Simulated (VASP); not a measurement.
# Zr (Im-3m) in VASP: a series of runs

Runs on Zr. Level: PBE. Tasks: single point, relaxation of cell and atoms.

All numbers are computed with VASP 6.6.1; they aren't measurements. Logs are shortened: lines on timing, memory, paths and dates and some standing lists are left out, and cuts for length are marked.

### Step 1. The cell of the first run

Symmetry: Im-3m, No. 229, cubic system. Conventional cell: a = 3.575 Å, b = 3.575 Å, c = 3.575 Å, α = 90.00°, β = 90.00°, γ = 90.00°. Within 4.1 Å of Zr (site symmetry m-3m) lie 14 Zr at 3.10 to 3.57 Å.

### Step 2. Single point, PBE

File INCAR:

```
PREC = Accurate ; ENCUT = 520
EDIFF = 1E-7 ; ISMEAR = 0
SIGMA = 0.1 ; LREAL = False
LASPH = True ; NELM = 100
ALGO = Normal ; ISIF = 2
LWAVE = False ; LCHARG = True
GGA = PE ; LELF = True
LVHAR = True ; NBANDS = 32
```

File KPOINTS:

```
Automatic mesh
0
Gamma
  10 10 10
```

File POSCAR:

```
Zr
1.0
    0.0000000000     -3.5746041633      3.5746041633
    3.5746041633     -3.5746041633      0.0000000000
    3.5746041633      0.0000000000      3.5746041633
Zr
4
Direct
    0.0000000000      0.0000000000      0.0000000000
    0.2500000000      0.2500000000      0.2500000000
    0.5000000000      0.5000000000      0.5000000000
    0.7500000000      0.7500000000      0.7500000000
```

Potentials or basis: VASP PAW PBE potentials, release 64 (Zr_sv).

Launch:

```
cat potpaw_PBE.64/Zr_sv/POTCAR > POTCAR
mpirun -np 1 vasp_std > vasp.out
```

OUTCAR:

```text
PREC = Accurate
   ENCUT = 520
   EDIFF = 1E-7
   ISMEAR = 0
   LREAL = False
   LASPH = True
   NELM = 100
   ISIF = 2
   GGA = PE

 ion  position               nearest neighbor table
   1  0.000  0.000  0.000-   4 3.10   4 3.10   4 3.10   2 3.10   4 3.10   2 3.10   2 3.10   2 3.10
                             3 3.57   3 3.57   3 3.57   3 3.57   3 3.57   3 3.57
   2  0.250  0.250  0.250-   1 3.10   1 3.10   1 3.10   1 3.10   3 3.10   3 3.10   3 3.10   3 3.10
                             4 3.57   4 3.57   4 3.57   4 3.57   4 3.57   4 3.57
   3  0.500  0.500  0.500-   2 3.10   2 3.10   2 3.10   2 3.10   4 3.10   4 3.10   4 3.10   4 3.10
                             1 3.57   1 3.57   1 3.57   1 3.57   1 3.57   1 3.57
   4  0.750  0.750  0.750-   3 3.10   3 3.10   3 3.10   1 3.10   3 3.10   1 3.10   1 3.10   1 3.10
                             2 3.57   2 3.57   2 3.57   2 3.57   2 3.57   2 3.57

  LATTYP: Found a face centered cubic cell.
 ALAT       =     7.1492083266

  Lattice vectors:

 A1 = (   0.0000000000,  -3.5746041633,   3.5746041633)
 A2 = (   3.5746041633,  -3.5746041633,   0.0000000000)
 A3 = (   3.5746041633,   0.0000000000,   3.5746041633)

Analysis of symmetry for initial positions (statically):
=====================================================================
 Subroutine PRICEL returns following result:

  LATTYP: Found a body centered cubic cell.
 ALAT       =     3.5746041633

  Lattice vectors:

 A1 = (  -1.7873020817,   1.7873020817,  -1.7873020816)
 A2 = (   1.7873020816,  -1.7873020816,  -1.7873020816)
 A3 = (  -1.7873020816,  -1.7873020817,   1.7873020816)

   4 primitive cells build up your supercell.

 Routine SETGRP: Setting up the symmetry group for a
 face centered cubic supercell.

 Subroutine GETGRP returns: Found 48 space group operations
 (whereof 48 operations were pure point group operations)
 out of a pool of 48 trial point group operations.

The static configuration has the point symmetry O_h .

Analysis of symmetry for dynamics (positions and initial velocities):
=====================================================================
 Subroutine PRICEL returns following result:

  LATTYP: Found a body centered cubic cell.
 ALAT       =     3.5746041633

  Lattice vectors:

 A1 = (  -1.7873020817,   1.7873020817,  -1.7873020816)
 A2 = (   1.7873020816,  -1.7873020816,  -1.7873020816)
 A3 = (  -1.7873020816,  -1.7873020817,   1.7873020816)

   4 primitive cells build up your supercell.

 Routine SETGRP: Setting up the symmetry group for a
 face centered cubic supercell.

 Subroutine GETGRP returns: Found 48 space group operations
 (whereof 48 operations were pure point group operations)
 out of a pool of 48 trial point group operations.

The dynamic configuration has the point symmetry O_h .

 Subroutine INISYM returns: Found 48 space group operations
 (whereof 48 operations are pure point group operations),
 and found     4 'primitive' translations

----------------------------------------------------------------------------------------

                                     Primitive cell

  volume of cell :      22.8378

  direct lattice vectors                    reciprocal lattice vectors
    -1.787302082  1.787302082 -1.787302082    -0.279751255  0.000000000 -0.279751255
     1.787302082 -1.787302082 -1.787302082     0.000000000 -0.279751255 -0.279751255
    -1.787302082 -1.787302082  1.787302082    -0.279751255 -0.279751255  0.000000000

  length of vectors
     3.095698014  3.095698014  3.095698014     0.395628019  0.395628019  0.395628019

  position of ions in fractional coordinates (direct lattice)
     0.000000000  0.000000000  0.000000000

  ion indices of the primitive-cell ions
   primitive index   ion index
                 1           1

----------------------------------------------------------------------------------------

 KPOINTS: Automatic mesh

Automatic generation of k-mesh.
 Grid dimensions read from file:
 generate k-points for:   10   10   10

 Generating k-lattice:

  Cartesian coordinates                     Fractional coordinates (reciprocal lattice)
    -0.013987563 -0.013987563  0.013987563     0.100000000  0.000000000  0.000000000
     0.013987563 -0.013987563 -0.013987563     0.000000000  0.100000000  0.000000000
     0.013987563  0.013987563  0.013987563     0.000000000  0.000000000  0.100000000

  Length of vectors
     0.024227169  0.024227169  0.024227169

  Shift w.r.t. Gamma in fractional coordinates (k-lattice)
     0.000000000  0.000000000  0.000000000

 Subroutine IBZKPT returns following result:
 ===========================================

 Found     47 irreducible k-points:

 Following reciprocal coordinates:
            Coordinates               Weight
  0.000000  0.000000  0.000000      1.000000
  0.100000  0.000000  0.000000      8.000000
  0.200000  0.000000  0.000000      8.000000
  0.300000  0.000000  0.000000      8.000000
  0.400000  0.000000  0.000000      8.000000
  0.500000  0.000000  0.000000      4.000000
[... 16 lines left out ...]
  0.300000  0.300000  0.000000      6.000000
  0.400000  0.300000  0.000000     24.000000
 [... further k-points ...]
   k-points           NKPTS =     47   k-points in BZ     NKDIM =     47   number of bands    NBANDS=     32
   number of dos      NEDOS =    301   number of ions     NIONS =      4
   total plane-waves  NPLWV =  64000
   dimension x,y,z NGX =    40 NGY =   40 NGZ =   40
   dimension x,y,z NGXF=    80 NGYF=   80 NGZF=   80
   ions per type =               4
   NGX,Y,Z   is equivalent  to a cutoff of  13.15, 13.15, 13.15 a.u.
   NGXF,Y,Z  is equivalent  to a cutoff of  26.31, 26.31, 26.31 a.u.
 SYSTEM =  unknown system
   PREC   = accura    normal or accurate (medium, high low for compatibility)
   ISTART =      0    job   : 0-new  1-cont  2-samecut
   ICHARG =      2    charge: 1-file 2-atom 10-const
   ISPIN  =      1    spin polarized calculation?
   LNONCOLLINEAR =      F non collinear calculations
   LSORBIT =      F    spin-orbit coupling
   LASPH  =      T    aspherical Exc in radial PAW
   ENCUT  =  520.0 eV  38.22 Ry    6.18 a.u.   9.40  9.40  9.40*2*pi/ulx,y,z
   NELM   =    100;   NELMIN=  2; NELMDL= -5     # of ELM steps
   EDIFF  = 0.1E-06   stopping-criterion for ELM
   LREAL  =      F    real-space projection
   EDIFFG = 0.1E-05   stopping-criterion for IOM
   NSW    =      0    number of steps for IOM
   IBRION =     -1    ionic relax: 0-MD 1-quasi-New 2-CG
   NFREE  =      0    steps in history (QN), initial steepest desc. (CG)
   ISIF   =      2    stress and relaxation
   ISYM   =      2    0-nonsym 1-usesym 2-fastsym
   POTIM  = 0.5000    time-step for ionic-motion
   TEBEG  =    0.0;   TEEND  =   0.0 temperature during run
   PSTRESS=    0.0 pullay stress
   NELECT =      48.0000    total number of electrons
   NUPDOWN=      -1.0000    fix difference up-down
   EMIN   =  10.00;   EMAX   =-10.00  energy-range for DOS
   EFERMI =   0.00;   METHOD = LEGACY
   ISMEAR =     0;   SIGMA  =   0.10  broadening in eV -4-tet -1-fermi 0-gaus
   EFERMI_NEDOS =   21; number of points for ismear=-14 and -15
   IALGO  =     38    algorithm
   IMIX   =      4    mixing-type and parameters
     AMIX     =   0.40;   BMIX     =  1.00
     AMIX_MAG =   1.60;   BMIX_MAG =  1.00
  volume/ion in A,a.u.               =      22.84       154.12
  Fermi-wavevector in a.u.,A,eV,Ry     =   1.321044  2.496411 23.744306  1.745157
  Thomas-Fermi vector in A             =   2.450826
   LORBIT       =      0    0 simple, 1 ext, 2 COOP (PROOUT), +10 PAW based schemes
   GGA     = PE    functional components
   LHFCALC =     F    Hartree Fock is set to
   AEXX    =    0.0000 exact exchange contribution
   IVDW    =     0    specifies the selected vdW correction
   LEPSILON=     F    determine dielectric tensor
   LRPA    =     F    only Hartree local field effects (RPA)
 non-spin polarized calculation
 Gauss-broadening in eV      SIGMA  =   0.10
  energy-cutoff  :      520.00
  volume of cell :       91.35
 maximum number of plane-waves:      2481
 NGX is ok and might be reduce to    40
   NGX = 19   NGY = 19   NGZ = 19

 number of electron      47.9999999 magnetization

 Free energy of the ion-electron system (eV)
  ---------------------------------------------------
  ext. energy  EPLUGINS =         0.00000000
  ---------------------------------------------------
  free energy    TOTEN  =       -33.75793123 eV

  energy without entropy =      -33.72189769  energy(sigma->0) =      -33.73991446

 E-fermi :   8.9302     XC(G=0): -11.1638

 val. band max:        8.9239811542   @ k =  -0.4000   0.2000   0.0000
 cond. band min:       8.9450974061   @ k =  -0.4000   0.3000   0.0000
 fundamental gap:      0.0211162519
 Fermi energy:         8.9302275989

 k-point     1 :       0.0000    0.0000    0.0000
  band No.  band energies     occupation
      1     -39.5284      2.00000
      2     -39.3521      2.00000
      3     -39.3521      2.00000
      4     -39.2487      2.00000
      5     -17.7170      2.00000
      6     -17.7170      2.00000
[... 24 lines left out ...]
     31      13.3902      0.00000
     32      13.3902      0.00000

 k-point     2 :       0.1000    0.0000    0.0000
  band No.  band energies     occupation
      1     -39.5225      2.00000
      2     -39.3536      2.00000
      3     -39.3525      2.00000
      4     -39.2530      2.00000
      5     -17.7206      2.00000
      6     -17.7206      2.00000
[... 24 lines left out ...]
     31      13.3478      0.00000
     32      13.3512      0.00000
[... 733 lines left out ...]
     31      11.7342      0.00000
     32      12.8252      0.00000

 k-point    24 :       0.4000    0.3000    0.0000
  band No.  band energies     occupation
      1     -39.4413      2.00000
      2     -39.3657      2.00000
      3     -39.3596      2.00000
      4     -39.3172      2.00000
      5     -17.9767      2.00000
      6     -17.9664      2.00000
[... 24 lines left out ...]
     31      11.3768      0.00000
     32      12.5680      0.00000

 [... further k-points ...]

------------------------ aborting loop because EDIFF is reached ----------------------------------------

  FORCE on cell =-STRESS in cart. coord.  units (eV):
  Direction    XX          YY          ZZ          XY          YZ          ZX
  --------------------------------------------------------------------------------------
  -------------------------------------------------------------------------------------
  Total       -0.0367811     -0.0367811     -0.0367811      0.0000000     -0.0000000      0.0000000
  in kB       -0.6450911     -0.6450911     -0.6450911      0.0000000     -0.0000000      0.0000000
  external PRESSURE =      -0.6450911 kB  Pullay stress =       0.0000000 kB

 VOLUME and BASIS-vectors are now :
 -----------------------------------------------------------------------------
  energy-cutoff  :      520.00
  volume of cell :       91.35
      direct lattice vectors                 reciprocal lattice vectors
     0.000000000 -3.574604163  3.574604163    -0.139875627 -0.139875627  0.139875627
     3.574604163 -3.574604163  0.000000000     0.139875627 -0.139875627 -0.139875627
     3.574604163  0.000000000  3.574604163     0.139875627  0.139875627  0.139875627

 POSITION                                       TOTAL-FORCE (eV/Angst)
 -----------------------------------------------------------------------------------
      0.00000      0.00000      0.00000         0.000000      0.000000     -0.000000
      1.78730     -1.78730      1.78730         0.000000     -0.000000      0.000000
      3.57460     -3.57460      3.57460        -0.000000      0.000000     -0.000000
      5.36191     -5.36191      5.36191         0.000000     -0.000000      0.000000
 -----------------------------------------------------------------------------------
    total drift:                               -0.000000     -0.000000      0.000000

  FREE ENERGIE OF THE ION-ELECTRON SYSTEM (eV)
  ---------------------------------------------------
  free  energy   TOTEN  =       -33.7579312288 eV

  energy  without entropy=      -33.7218976928  energy(sigma->0) =      -33.73991446
```

Wall time 62 s (1 thread of Intel Xeon 6975P-C (Granite Rapids), shared host); peak memory 0.29 GiB.

What came out:

* Free energy: -33.7579 eV
* Pressure: -0.1 GPa
* Band gap on the k mesh: zero (band 24 reaches 9.86 eV, above the bottom of band 25 at 8.37 eV)

### Step 3. Relaxation of cell and atoms, PBE

File INCAR:

```
SYSTEM = Zr
ALGO = Normal ; EDIFF = 1E-6
EDIFFG = -0.015 ; ENCUT = 600
GGA = PE ; IBRION = 2
ISIF = 3 ; ISMEAR = 0
LASPH = .True. ; LCHARG = .False.
LREAL = .False. ; LWAVE = .False.
NELM = 100 ; NSW = 80
PREC = Accurate ; SIGMA = 0.1
```

File KPOINTS:

```
k-points
0
Gamma
  10 10 10
  0 0 0
```

POSCAR is that of step 2.

Potentials or basis: VASP PAW PBE potentials, release 64 (Zr_sv).

Launch:

```
cat potpaw_PBE.64/Zr_sv/POTCAR > POTCAR
mpirun -np 1 vasp_std > vasp.out
```

OUTCAR:

```text
SYSTEM = Zr
   EDIFF = 1E-6
   EDIFFG = -0.015
   ENCUT = 600
   GGA = PE
   IBRION = 2
   ISIF = 3
   ISMEAR = 0
   LASPH = .True.
   LREAL = .False.
   NELM = 100
   NSW = 80
   PREC = Accurate

 ion  position               nearest neighbor table
   1  0.000  0.000  0.000-   4 3.10   4 3.10   4 3.10   2 3.10   4 3.10   2 3.10   2 3.10   2 3.10
                             3 3.57   3 3.57   3 3.57   3 3.57   3 3.57   3 3.57
   2  0.250  0.250  0.250-   1 3.10   1 3.10   1 3.10   1 3.10   3 3.10   3 3.10   3 3.10   3 3.10
                             4 3.57   4 3.57   4 3.57   4 3.57   4 3.57   4 3.57
   3  0.500  0.500  0.500-   2 3.10   2 3.10   2 3.10   2 3.10   4 3.10   4 3.10   4 3.10   4 3.10
                             1 3.57   1 3.57   1 3.57   1 3.57   1 3.57   1 3.57
   4  0.750  0.750  0.750-   3 3.10   3 3.10   3 3.10   1 3.10   3 3.10   1 3.10   1 3.10   1 3.10
                             2 3.57   2 3.57   2 3.57   2 3.57   2 3.57   2 3.57

  LATTYP: Found a face centered cubic cell.
 ALAT       =     7.1492083266

  Lattice vectors:

 A1 = (   0.0000000000,  -3.5746041633,   3.5746041633)
 A2 = (   3.5746041633,  -3.5746041633,   0.0000000000)
 A3 = (   3.5746041633,   0.0000000000,   3.5746041633)

Analysis of symmetry for initial positions (statically):
=====================================================================
[... 200 lines left out ...]
      1     -39.5293      2.00000
      2     -39.3530      2.00000
      3     -39.3530      2.00000
      4     -39.2497      2.00000
      5     -17.7180      2.00000
      6     -17.7180      2.00000
[... 733 lines left out ...]
     27       9.9645      0.00000
     28      10.5361      0.00000

 [... further k-points ...]

------------------------ aborting loop because EDIFF is reached ----------------------------------------

  FORCE on cell =-STRESS in cart. coord.  units (eV):
  Direction    XX          YY          ZZ          XY          YZ          ZX
  --------------------------------------------------------------------------------------
  -------------------------------------------------------------------------------------
  Total       -0.0206964     -0.0206964     -0.0206964      0.0000000     -0.0000000      0.0000000
  in kB       -0.3629879     -0.3629879     -0.3629879      0.0000000     -0.0000000      0.0000000
  external PRESSURE =      -0.3629879 kB  Pullay stress =       0.0000000 kB

 VOLUME and BASIS-vectors are now :
 -----------------------------------------------------------------------------
  energy-cutoff  :      600.00
  volume of cell :       91.35
      direct lattice vectors                 reciprocal lattice vectors
     0.000000000 -3.574604163  3.574604163    -0.139875627 -0.139875627  0.139875627
     3.574604163 -3.574604163  0.000000000     0.139875627 -0.139875627 -0.139875627
     3.574604163  0.000000000  3.574604163     0.139875627  0.139875627  0.139875627

 POSITION                                       TOTAL-FORCE (eV/Angst)
 -----------------------------------------------------------------------------------
      0.00000      0.00000      0.00000        -0.000000      0.000000     -0.000000
      1.78730     -1.78730      1.78730        -0.000000      0.000000     -0.000000
      3.57460     -3.57460      3.57460         0.000000     -0.000000      0.000000
      5.36191     -5.36191      5.36191         0.000000     -0.000000      0.000000
 -----------------------------------------------------------------------------------
    total drift:                               -0.000000     -0.000000      0.000000

  FREE ENERGIE OF THE ION-ELECTRON SYSTEM (eV)
  ---------------------------------------------------
  free  energy   TOTEN  =       -33.7576297122 eV

  energy  without entropy=      -33.7215952484  energy(sigma->0) =      -33.73961248

 reached required accuracy - stopping structural energy minimisation
```

OSZICAR:

```text
N       E                     dE             d eps       ncg     rms          rms(c)
DAV:   1     0.560270758389E+03    0.56027E+03   -0.28102E+04  2632   0.191E+03
DAV:   2     0.137784732098E+02   -0.54649E+03   -0.53628E+03  2944   0.517E+02
DAV:   3    -0.316679224520E+02   -0.45446E+02   -0.43335E+02  4496   0.105E+02
DAV:   4    -0.348958860309E+02   -0.32280E+01   -0.31423E+01  3716   0.258E+01
DAV:   5    -0.350309109437E+02   -0.13502E+00   -0.13273E+00  3720   0.467E+00    0.211E+01
DAV:   6    -0.339289267657E+02    0.11020E+01   -0.18065E+00  2764   0.962E+00    0.840E+00
DAV:   7    -0.337415834208E+02    0.18734E+00   -0.11524E+00  3636   0.665E+00    0.146E+00
DAV:   8    -0.337563995764E+02   -0.14816E-01   -0.10432E-01  3372   0.190E+00    0.546E-01
DAV:   9    -0.337577520429E+02   -0.13525E-02   -0.60506E-03  3116   0.659E-01    0.902E-02
DAV:  10    -0.337576230813E+02    0.12896E-03   -0.40347E-04  3808   0.946E-02    0.512E-02
DAV:  11    -0.337576300514E+02   -0.69701E-05   -0.77251E-05  2888   0.931E-02    0.227E-02
DAV:  12    -0.337576297122E+02    0.33917E-06   -0.39648E-06  2248   0.201E-02
   1 F= -.33757630E+02 E0= -.33739612E+02  d E =-.337576E+02
```

CONTCAR:

```text
Zr
   1.00000000000000
     0.0000000000000000   -3.5746041633000001    3.5746041633000001
     3.5746041633000001   -3.5746041633000001    0.0000000000000000
     3.5746041633000001    0.0000000000000000    3.5746041633000001
  Zr
     4
Direct
     0.0000000000000000    0.0000000000000000    0.0000000000000000
     0.2500000000000000    0.2500000000000000    0.2500000000000000
     0.5000000000000000    0.5000000000000000    0.5000000000000000
     0.7500000000000000    0.7500000000000000    0.7500000000000000

  0.00000000E+00  0.00000000E+00  0.00000000E+00
  0.00000000E+00  0.00000000E+00  0.00000000E+00
  0.00000000E+00  0.00000000E+00  0.00000000E+00
  0.00000000E+00  0.00000000E+00  0.00000000E+00
```

Run time: 46 s. Hardware: 1 thread of Intel Xeon 6975P-C (Granite Rapids), shared host; peak memory 0.29 GiB.

Results:

| Item | Value |
| --- | --- |
| Free energy | -33.7576 eV |
| Pressure after relaxing | 0.0 GPa |

Final structure:
```cif
data_structure
_symmetry_space_group_name_H-M 'P 1'
_symmetry_Int_Tables_number 1
_cell_length_a 5.0553
_cell_length_b 5.0553
_cell_length_c 5.0553
_cell_angle_alpha 60.000
_cell_angle_beta 60.000
_cell_angle_gamma 60.000
_cell_volume 91.35
loop_
_atom_site_label
_atom_site_type_symbol
_atom_site_fract_x
_atom_site_fract_y
_atom_site_fract_z
_atom_site_occupancy
Zr1 Zr 0.00000 0.00000 0.00000 1
Zr2 Zr 0.25000 0.25000 0.25000 1
Zr3 Zr 0.50000 0.50000 0.50000 1
Zr4 Zr 0.75000 0.75000 0.75000 1
```

Levels at points of the mesh, in eV from the Fermi level:
```tsv
k point	band 20	band 21	band 22	band 23	band 24	band 25	band 26	band 27	band 28
(0.00, 0.00, 0.00)	-0.54	-0.54	-0.54	-0.54	-0.54	-0.54	1.13	1.13	1.13
(0.50, 0.00, 0.00)	-0.93	-0.93	-0.93	-0.55	-0.55	-0.30	-0.30	-0.30	-0.30
(0.50, 0.50, 0.00)	-2.26	-0.70	-0.70	-0.30	-0.30	1.50	1.50	1.50	1.51
```

Caveat: the relaxation stopped at its first step, so nothing moved; the bands computed are all filled at some k points, so no gap is given.

The «fundamental gap» in VASP's log is the distance between the sampled levels on either side of the Fermi energy, which even a metal has on a finite mesh.

A closer look at the VASP input:

The output of one of the VASP runs behind these results (Zr, PBE, 10×10×10 mesh) holds a warning:

```
Your highest band is occupied at some k-points! Unless you are
performing a calculation for an insulator or semiconductor, without
unoccupied bands, you have included TOO FEW BANDS!! Please increase
the parameter NBANDS in file INCAR to ensure that the highest band
is unoccupied at all k-points. It is always recommended to include
a few unoccupied bands to accelerate the convergence of
molecular-dynamics runs (even for insulators or semiconductors),
since the presence of unoccupied bands improves wavefunction
prediction and helps to suppress 'band-crossings'.
```

With 28 bands the highest one wasn't always empty. A run without an empty band can't tell whether further states should be occupied, and if they should, its results are off.

So the calculation was run again with this line in the INCAR, and nothing else changed:

```
NBANDS = 40
```

The warning no longer appears.

|  | first run | second run |
| --- | --- | --- |
| energy per atom, σ → 0 (eV) | -8.4349 | -8.4349 |
| relaxed volume per atom (Å³) | 22.84 | 22.84 |
| relaxed length of the first cell vector (Å) | 5.055 | 5.055 |

Here the values hardly move, which could only be known by checking.

Both runs used VASP 6.6.1, the later one in a build with local bug fixes. The second took 87 s on one core of an Intel Xeon 6975P-C, on a shared host.
